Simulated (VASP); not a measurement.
# LiBr in VASP: a series of runs

The runs below take LiBr through single point, with PBE.

Program: VASP 6.6.1. These are calculated values, not measurements. Logs are shortened: lines on timing, memory, paths and dates and some standing lists are left out, and cuts for length are marked.

## Step 1: The cell of the first run

The cell holds a molecule in a box, 2 atoms: a = 11.000 Å, b = 10.000 Å, c = 10.000 Å, α = 90.00°, β = 90.00°, γ = 90.00°.

## Step 2: Single point, PBE

Input file INCAR:

```
GGA      = PE             # functional
ISMEAR   = 0              # smearing method
SIGMA    = 0.03           # smearing width, eV
LWAVE    = False          # write WAVECAR
LCHARG   = False          # write CHGCAR
ISIF     = 0              # what is computed and relaxed
PREC     = Accurate       # precision mode
LASPH    = True           # aspherical terms in the spheres
LREAL    = Auto         
ALGO     = Normal         # electronic algorithm
EDIFF    = 1E-6           # SCF threshold, eV
NELM     = 120            # most SCF steps
GGA_COMPAT= False        
ENCUT    = 650            # plane-wave cutoff, eV
EFERMI   = MIDGAP       
NELMDL   = -8           
ROPT     = -0.00025 -0.00025
ADDGRID  = False
```

Input file KPOINTS:

```
k-points
0
Gamma
  1 1 1
```

Input file POSCAR:

```
LiBr
1.0
   11.0000000000      0.0000000000      0.0000000000
    0.0000000000     10.0000000000      0.0000000000
    0.0000000000      0.0000000000     10.0000000000
Li Br
1 1
Direct
    0.4170909100      0.5328800000      0.4555900000
    0.5852727300      0.4713200000      0.5512100000
```

Potentials or basis: VASP PAW PBE potentials, release 64 (Li_sv, Br).

On the command line:

```console
$ cat potpaw_PBE.64/Li_sv/POTCAR potpaw_PBE.64/Br/POTCAR > POTCAR
$ mpirun -np 1 vasp_gam > vasp.out
```

OUTCAR:

```text
GGA = PE
   ISMEAR = 0
   ISIF = 0
   PREC = Accurate
   LASPH = True
   LREAL = Auto
   EDIFF = 1E-6
   NELM = 120
   ENCUT = 650
   EFERMI = MIDGAP
   NELMDL = -8

 Found      1 irreducible k-points:

 Following reciprocal coordinates:
            Coordinates               Weight
  0.000000  0.000000  0.000000      1.000000
   k-points           NKPTS =      1   k-points in BZ     NKDIM =      1   number of bands    NBANDS=      9
   number of dos      NEDOS =    301   number of ions     NIONS =      2
   total plane-waves  NPLWV = 677376
   dimension x,y,z NGX =    96 NGY =   84 NGZ =   84
   dimension x,y,z NGXF=   192 NGYF=  168 NGZF=  168
   ions per type =               1   1
   NGX,Y,Z   is equivalent  to a cutoff of  14.51, 13.96, 13.96 a.u.
   NGXF,Y,Z  is equivalent  to a cutoff of  29.02, 27.93, 27.93 a.u.
 SYSTEM =  unknown system
   PREC   = accura    normal or accurate (medium, high low for compatibility)
   ISTART =      0    job   : 0-new  1-cont  2-samecut
   ICHARG =      2    charge: 1-file 2-atom 10-const
   ISPIN  =      1    spin polarized calculation?
   LNONCOLLINEAR =      F non collinear calculations
   LSORBIT =      F    spin-orbit coupling
   LASPH  =      T    aspherical Exc in radial PAW
   ENCUT  =  650.0 eV  47.77 Ry    6.91 a.u.  22.87 20.79 20.79*2*pi/ulx,y,z
   NELM   =    120;   NELMIN=  2; NELMDL= -8     # of ELM steps
   EDIFF  = 0.1E-05   stopping-criterion for ELM
   LREAL  =      T    real-space projection
   EDIFFG = 0.1E-04   stopping-criterion for IOM
   NSW    =      0    number of steps for IOM
   IBRION =     -1    ionic relax: 0-MD 1-quasi-New 2-CG
   NFREE  =      0    steps in history (QN), initial steepest desc. (CG)
   ISIF   =      0    stress and relaxation
   ISYM   =      2    0-nonsym 1-usesym 2-fastsym
   POTIM  = 0.5000    time-step for ionic-motion
   TEBEG  =    0.0;   TEEND  =   0.0 temperature during run

   SCALEE = 1.0000    scale energy and forces
   PSTRESS=    0.0 pullay stress
   NELECT =      10.0000    total number of electrons
   NUPDOWN=      -1.0000    fix difference up-down
   EMIN   =  10.00;   EMAX   =-10.00  energy-range for DOS
   EFERMI =   0.00;   METHOD = MIDGAP
   ISMEAR =     0;   SIGMA  =   0.03  broadening in eV -4-tet -1-fermi 0-gaus
   EFERMI_NEDOS =   21; number of points for ismear=-14 and -15
   IALGO  =     38    algorithm
   IMIX   =      4    mixing-type and parameters
     AMIX     =   0.40;   BMIX     =  1.00
     AMIX_MAG =   1.60;   BMIX_MAG =  1.00
  volume/ion in A,a.u.               =     550.00      3711.58
  Fermi-wavevector in a.u.,A,eV,Ry     =   0.341673  0.645668  1.588350  0.116740
  Thomas-Fermi vector in A             =   1.246405
   LORBIT       =      0    0 simple, 1 ext, 2 COOP (PROOUT), +10 PAW based schemes
   GGA     = PE    functional components
   LHFCALC =     F    Hartree Fock is set to
   AEXX    =    0.0000 exact exchange contribution
   IVDW    =     0    specifies the selected vdW correction
   LEPSILON=     F    determine dielectric tensor
   LRPA    =     F    only Hartree local field effects (RPA)

   CSHIFT  =0.1000    complex shift for real part using Kramers Kronig

   OMEGAMAX=  -1.0    maximum frequency
 non-spin polarized calculation
 Gauss-broadening in eV      SIGMA  =   0.03
  energy-cutoff  :      650.00
  volume of cell :     1100.00
 maximum number of plane-waves:     20711
 NGX is ok and might be reduce to    90
   NGX = 45   NGY = 41   NGZ = 41

 number of electron      10.0000002 magnetization

 Free energy of the ion-electron system (eV)
  ---------------------------------------------------
  ext. energy  EPLUGINS =         0.00000000
  ---------------------------------------------------
  free energy    TOTEN  =        -4.88887711 eV

  energy without entropy =       -4.88887711  energy(sigma->0) =       -4.88887711

 E-fermi :  -3.4856     XC(G=0):  -0.8927

 val. band max:       -5.4030624812   @ k =   0.0000   0.0000   0.0000
 cond. band min:      -1.5680945099   @ k =   0.0000   0.0000   0.0000
 fundamental gap:      3.8349679714
 Fermi energy:        -3.4855784955

 k-point     1 :       0.0000    0.0000    0.0000
  band No.  band energies     occupation
      1     -51.6493      2.00000
      2     -17.3481      2.00000
      3      -6.0475      2.00000
      4      -5.4057      2.00000
      5      -5.4031      2.00000
      6      -1.5681      0.00000
      7       0.1096      0.00000
      8       0.1455      0.00000
      9       0.2275      0.00000

------------------------ aborting loop because EDIFF is reached ----------------------------------------

 VOLUME and BASIS-vectors are now :
 -----------------------------------------------------------------------------
  energy-cutoff  :      650.00
  volume of cell :     1100.00
      direct lattice vectors                 reciprocal lattice vectors
    11.000000000  0.000000000  0.000000000     0.090909091  0.000000000  0.000000000
     0.000000000 10.000000000  0.000000000     0.000000000  0.100000000  0.000000000
     0.000000000  0.000000000 10.000000000     0.000000000  0.000000000  0.100000000

 POSITION                                       TOTAL-FORCE (eV/Angst)
 -----------------------------------------------------------------------------------
      4.58800      5.32880      4.55590        -0.089710      0.038035     -0.057511
      6.43800      4.71320      5.51210         0.089710     -0.038035      0.057511
 -----------------------------------------------------------------------------------
    total drift:                                0.004302      0.003596     -0.002332

  FREE ENERGIE OF THE ION-ELECTRON SYSTEM (eV)
  ---------------------------------------------------
  free  energy   TOTEN  =        -4.8888771146 eV

  energy  without entropy=       -4.8888771146  energy(sigma->0) =       -4.88887711
```

It took 2.5 min on 1 thread of Intel Xeon Platinum 8259CL at 2.50GHz (Skylake/Cascade Lake), shared host; peak memory 1.1 GiB.

Results:

```
Free energy                     : -4.8889 eV
Largest force                   : 0.113 eV/Å
Gap between the frontier levels : 3.83 eV
```

Forces on the atoms (eV/Å):
```
Li  -0.090  0.038 -0.058
Br   0.090 -0.038  0.058
```

## Step 3: Single point, PBE

Changes to INCAR since step 2:

```diff
@@ -8,3 +8,3 @@
 LASPH    = True           # aspherical terms in the spheres
-LREAL    = Auto         
+LREAL    = False          # projectors in reciprocal space
 ALGO     = Normal         # electronic algorithm
@@ -13,6 +13,5 @@
 GGA_COMPAT= False        
-ENCUT    = 650            # plane-wave cutoff, eV
+ENCUT    = 900            # plane-wave cutoff, eV
 EFERMI   = MIDGAP       
 NELMDL   = -8           
-ROPT     = -0.00025 -0.00025
 ADDGRID  = False
```

KPOINTS is that of step 2.

POSCAR is that of step 2.

Potentials or basis: VASP PAW PBE potentials, release 64 (Li_sv, Br).

On the command line:

```console
$ cat potpaw_PBE.64/Li_sv/POTCAR potpaw_PBE.64/Br/POTCAR > POTCAR
$ mpirun -np 1 vasp_gam > vasp.out
```

Run time: 3.1 min. Hardware: 1 thread of Intel Xeon Platinum 8259CL at 2.50GHz (Skylake/Cascade Lake), shared host; peak memory 1.6 GiB.

It converged, with:

```
Free energy                     : -4.8878 eV
Largest force                   : 0.107 eV/Å
Gap between the frontier levels : 3.83 eV
```

Forces in eV/Å, atoms in the order of the input:
```
Li  -0.087  0.034 -0.053
Br   0.087 -0.034  0.053
```

Levels at points of the mesh, in eV from the valence-band top:
| k point | band 1 | band 2 | band 3 | band 4 | band 5 | band 6 | band 7 | band 8 | band 9 |
| --- | --- | --- | --- | --- | --- | --- | --- | --- | --- |
| (0.00, 0.00, 0.00) | -46.24 | -11.95 | -0.65 | 0.00 | 0.00 | 3.83 | 5.51 | 5.55 | 5.63 |

## Step 4: Single point, PBE

Changes to INCAR since step 3:

```diff
@@ -8,3 +8,3 @@
 LASPH    = True           # aspherical terms in the spheres
-LREAL    = False          # projectors in reciprocal space
+LREAL    = Auto         
 ALGO     = Normal         # electronic algorithm
@@ -13,5 +13,6 @@
 GGA_COMPAT= False        
-ENCUT    = 900            # plane-wave cutoff, eV
+ENCUT    = 580            # plane-wave cutoff, eV
 EFERMI   = MIDGAP       
 NELMDL   = -8           
+ROPT     = -0.002 -0.002
 ADDGRID  = False
```

KPOINTS is that of step 3.

POSCAR is that of step 3.

Potentials or basis: VASP PAW PBE potentials, release 64 (Li_sv, Br).

On the command line:

```console
$ cat potpaw_PBE.64/Li_sv/POTCAR potpaw_PBE.64/Br/POTCAR > POTCAR
$ mpirun -np 1 vasp_gam > vasp.out
```

OUTCAR:

```text
GGA = PE
   ISMEAR = 0
   ISIF = 0
   PREC = Accurate
   LASPH = True
   LREAL = Auto
   EDIFF = 1E-6
   NELM = 120
   ENCUT = 580
   EFERMI = MIDGAP
   NELMDL = -8

 ion  position               nearest neighbor table
   1  0.417  0.533  0.456-   2 2.17
   2  0.585  0.471  0.551-   1 2.17

  LATTYP: Found a simple tetragonal cell.
 ALAT       =    10.0000000000
 C/A-ratio  =     1.1000000000

  Lattice vectors:

 A1 = (   0.0000000000,  10.0000000000,   0.0000000000)
 A2 = (   0.0000000000,   0.0000000000,  10.0000000000)
 A3 = (  11.0000000000,   0.0000000000,   0.0000000000)

Analysis of symmetry for initial positions (statically):
=====================================================================
 Subroutine PRICEL returns:
 Original cell was already a primitive cell.

 Routine SETGRP: Setting up the symmetry group for a
 simple tetragonal supercell.

 Subroutine GETGRP returns: Found  1 space group operations
 (whereof  1 operations were pure point group operations)
 out of a pool of 16 trial point group operations.

The static configuration has the point symmetry C_1 .

Analysis of symmetry for dynamics (positions and initial velocities):
=====================================================================
 Subroutine PRICEL returns:
 Original cell was already a primitive cell.

 Routine SETGRP: Setting up the symmetry group for a
 simple tetragonal supercell.

 Subroutine GETGRP returns: Found  1 space group operations
 (whereof  1 operations were pure point group operations)
 out of a pool of 16 trial point group operations.

The dynamic configuration has the point symmetry C_1 .

 Subroutine INISYM returns: Found  1 space group operations
 (whereof  1 operations are pure point group operations),
 and found     1 'primitive' translations

----------------------------------------------------------------------------------------

                                     Primitive cell

  volume of cell :    1100.0000

  direct lattice vectors                    reciprocal lattice vectors
    11.000000000  0.000000000  0.000000000     0.090909091  0.000000000  0.000000000
     0.000000000 10.000000000  0.000000000     0.000000000  0.100000000  0.000000000
     0.000000000  0.000000000 10.000000000     0.000000000  0.000000000  0.100000000

  length of vectors
    11.000000000 10.000000000 10.000000000     0.090909091  0.100000000  0.100000000

  position of ions in fractional coordinates (direct lattice)
     0.417090910  0.532880000  0.455590000
     0.585272730  0.471320000  0.551210000

  ion indices of the primitive-cell ions
   primitive index   ion index
                 1           1
                 2           2

----------------------------------------------------------------------------------------

 KPOINTS: k-points

Automatic generation of k-mesh.
 Grid dimensions read from file:
 generate k-points for:    1    1    1

 Generating k-lattice:

  Cartesian coordinates                     Fractional coordinates (reciprocal lattice)
     0.090909091  0.000000000  0.000000000     1.000000000  0.000000000  0.000000000
     0.000000000  0.100000000  0.000000000     0.000000000  1.000000000  0.000000000
     0.000000000  0.000000000  0.100000000     0.000000000  0.000000000  1.000000000

  Length of vectors
     0.090909091  0.100000000  0.100000000

  Shift w.r.t. Gamma in fractional coordinates (k-lattice)
     0.000000000  0.000000000  0.000000000

 Subroutine IBZKPT returns following result:
 ===========================================

 Found      1 irreducible k-points:

 Following reciprocal coordinates:
            Coordinates               Weight
  0.000000  0.000000  0.000000      1.000000
   k-points           NKPTS =      1   k-points in BZ     NKDIM =      1   number of bands    NBANDS=      9
   number of dos      NEDOS =    301   number of ions     NIONS =      2
   total plane-waves  NPLWV = 576000
   dimension x,y,z NGX =    90 NGY =   80 NGZ =   80
   dimension x,y,z NGXF=   180 NGYF=  160 NGZF=  160
   ions per type =               1   1
   NGX,Y,Z   is equivalent  to a cutoff of  13.60, 13.30, 13.30 a.u.
   NGXF,Y,Z  is equivalent  to a cutoff of  27.20, 26.60, 26.60 a.u.
 SYSTEM =  unknown system
   PREC   = accura    normal or accurate (medium, high low for compatibility)
   ISTART =      0    job   : 0-new  1-cont  2-samecut
   ICHARG =      2    charge: 1-file 2-atom 10-const
   ISPIN  =      1    spin polarized calculation?
   LNONCOLLINEAR =      F non collinear calculations
   LSORBIT =      F    spin-orbit coupling
   LASPH  =      T    aspherical Exc in radial PAW
   ENCUT  =  580.0 eV  42.63 Ry    6.53 a.u.  21.60 19.64 19.64*2*pi/ulx,y,z
   NELM   =    120;   NELMIN=  2; NELMDL= -8     # of ELM steps
   EDIFF  = 0.1E-05   stopping-criterion for ELM
   LREAL  =      T    real-space projection
   EDIFFG = 0.1E-04   stopping-criterion for IOM
   NSW    =      0    number of steps for IOM
   IBRION =     -1    ionic relax: 0-MD 1-quasi-New 2-CG
   NFREE  =      0    steps in history (QN), initial steepest desc. (CG)
   ISIF   =      0    stress and relaxation
   ISYM   =      2    0-nonsym 1-usesym 2-fastsym
   POTIM  = 0.5000    time-step for ionic-motion
   TEBEG  =    0.0;   TEEND  =   0.0 temperature during run

   SCALEE = 1.0000    scale energy and forces
   PSTRESS=    0.0 pullay stress
   NELECT =      10.0000    total number of electrons
   NUPDOWN=      -1.0000    fix difference up-down
   EMIN   =  10.00;   EMAX   =-10.00  energy-range for DOS
   EFERMI =   0.00;   METHOD = MIDGAP
   ISMEAR =     0;   SIGMA  =   0.03  broadening in eV -4-tet -1-fermi 0-gaus
   EFERMI_NEDOS =   21; number of points for ismear=-14 and -15
   IALGO  =     38    algorithm
   IMIX   =      4    mixing-type and parameters
     AMIX     =   0.40;   BMIX     =  1.00
     AMIX_MAG =   1.60;   BMIX_MAG =  1.00
  volume/ion in A,a.u.               =     550.00      3711.58
  Fermi-wavevector in a.u.,A,eV,Ry     =   0.341673  0.645668  1.588350  0.116740
  Thomas-Fermi vector in A             =   1.246405
   LORBIT       =      0    0 simple, 1 ext, 2 COOP (PROOUT), +10 PAW based schemes
   GGA     = PE    functional components
   LHFCALC =     F    Hartree Fock is set to
   AEXX    =    0.0000 exact exchange contribution
   IVDW    =     0    specifies the selected vdW correction
   LEPSILON=     F    determine dielectric tensor
   LRPA    =     F    only Hartree local field effects (RPA)

   CSHIFT  =0.1000    complex shift for real part using Kramers Kronig

   OMEGAMAX=  -1.0    maximum frequency
 non-spin polarized calculation
 Gauss-broadening in eV      SIGMA  =   0.03
  energy-cutoff  :      580.00
  volume of cell :     1100.00
 maximum number of plane-waves:     17438
 NGX is ok and might be reduce to    90
   NGX = 43   NGY = 39   NGZ = 39

 number of electron      10.0000002 magnetization

 Free energy of the ion-electron system (eV)
  ---------------------------------------------------
  ext. energy  EPLUGINS =         0.00000000
  ---------------------------------------------------
  free energy    TOTEN  =        -4.88578701 eV

  energy without entropy =       -4.88578701  energy(sigma->0) =       -4.88578701

 E-fermi :  -3.4830     XC(G=0):  -0.8925

 val. band max:       -5.4021005741   @ k =   0.0000   0.0000   0.0000
 cond. band min:      -1.5639864256   @ k =   0.0000   0.0000   0.0000
 fundamental gap:      3.8381141485
 Fermi energy:        -3.4830434999

 k-point     1 :       0.0000    0.0000    0.0000
  band No.  band energies     occupation
      1     -51.6618      2.00000
      2     -17.3464      2.00000
      3      -6.0446      2.00000
      4      -5.4047      2.00000
      5      -5.4021      2.00000
      6      -1.5640      0.00000
      7       0.1103      0.00000
      8       0.1463      0.00000
      9       0.2285      0.00000

------------------------ aborting loop because EDIFF is reached ----------------------------------------

 VOLUME and BASIS-vectors are now :
 -----------------------------------------------------------------------------
  energy-cutoff  :      580.00
  volume of cell :     1100.00
      direct lattice vectors                 reciprocal lattice vectors
    11.000000000  0.000000000  0.000000000     0.090909091  0.000000000  0.000000000
     0.000000000 10.000000000  0.000000000     0.000000000  0.100000000  0.000000000
     0.000000000  0.000000000 10.000000000     0.000000000  0.000000000  0.100000000

 POSITION                                       TOTAL-FORCE (eV/Angst)
 -----------------------------------------------------------------------------------
      4.58800      5.32880      4.55590        -0.124116      0.037432     -0.050334
      6.43800      4.71320      5.51210         0.124116     -0.037432      0.050334
 -----------------------------------------------------------------------------------
    total drift:                               -0.050427      0.012720     -0.009542

  FREE ENERGIE OF THE ION-ELECTRON SYSTEM (eV)
  ---------------------------------------------------
  free  energy   TOTEN  =        -4.8857870074 eV

  energy  without entropy=       -4.8857870074  energy(sigma->0) =       -4.88578701
```

Run time: 1.9 min. Hardware: 1 thread of Intel Xeon Platinum 8259CL at 2.50GHz (Skylake/Cascade Lake), shared host; peak memory 0.93 GiB.

Results:

* Free energy: -4.8858 eV
* Largest force: 0.139 eV/Å
* Gap between the frontier levels: 3.84 eV

Forces on the atoms (eV/Å):
```
Li  -0.124  0.037 -0.050
Br   0.124 -0.037  0.050
```

Levels at points of the mesh, in eV from the valence-band top:
```
           k point  band 1  band 2  band 3  band 4  band 5  band 6  band 7  band 8  band 9
(0.00, 0.00, 0.00)  -46.26  -11.94   -0.64    0.00    0.00    3.84    5.51    5.55    5.63
```

## Step 5: The runs side by side

| cutoff (eV) | gap on the mesh (eV) | largest force (eV/Å) |
| --- | --- | --- |
| 650 | 3.83 | 0.11 |
| 900 | 3.83 | 0.11 |
| 580 | 3.84 | 0.14 |

Alike in all rows: task single point; level PBE; potentials or basis VASP PAW PBE potentials, release 64 (Li_sv, Br); no spin polarisation; cell as given; k mesh 1 × 1 × 1; smearing gaussian 0.03 eV.

Total energies depend on the potentials used, so only differences within one code and one set of settings carry meaning.

A closer look at the VASP input:

There is a warning in the output of one of the VASP runs behind these results (LiBr, PBE, 1×1×1 mesh):

```
You have a (more or less) 'small supercell' and for smaller cells
it is recommended to use the reciprocal-space projection scheme!
The real-space optimization is not efficient for small cells and it
is also less accurate ...
Therefore, set LREAL=.FALSE. in the INCAR file.
```

LREAL = Auto evaluates the projectors on a real-space grid. That approximation is meant to save time in large cells, and LREAL = .FALSE. avoids its error.

So the calculation was run again with this line in the INCAR, without ROPT, all else as before:

```
LREAL = .FALSE.
```

The warning no longer appears.

|  | first run | second run |
| --- | --- | --- |
| energy per atom, σ → 0 (eV) | -2.4429 | -2.4444 |
| gap on the k mesh (eV) | 3.84 | 3.84 |
| largest force on an atom (eV/Å) | 0.139 | 0.116 |

Here the changes are small in absolute terms, which could only be known by checking.

Both runs used VASP 6.6.1, the later one in a build with local bug fixes. The second took 78 s on one core of an Intel Xeon Platinum 8259CL, on a shared host.
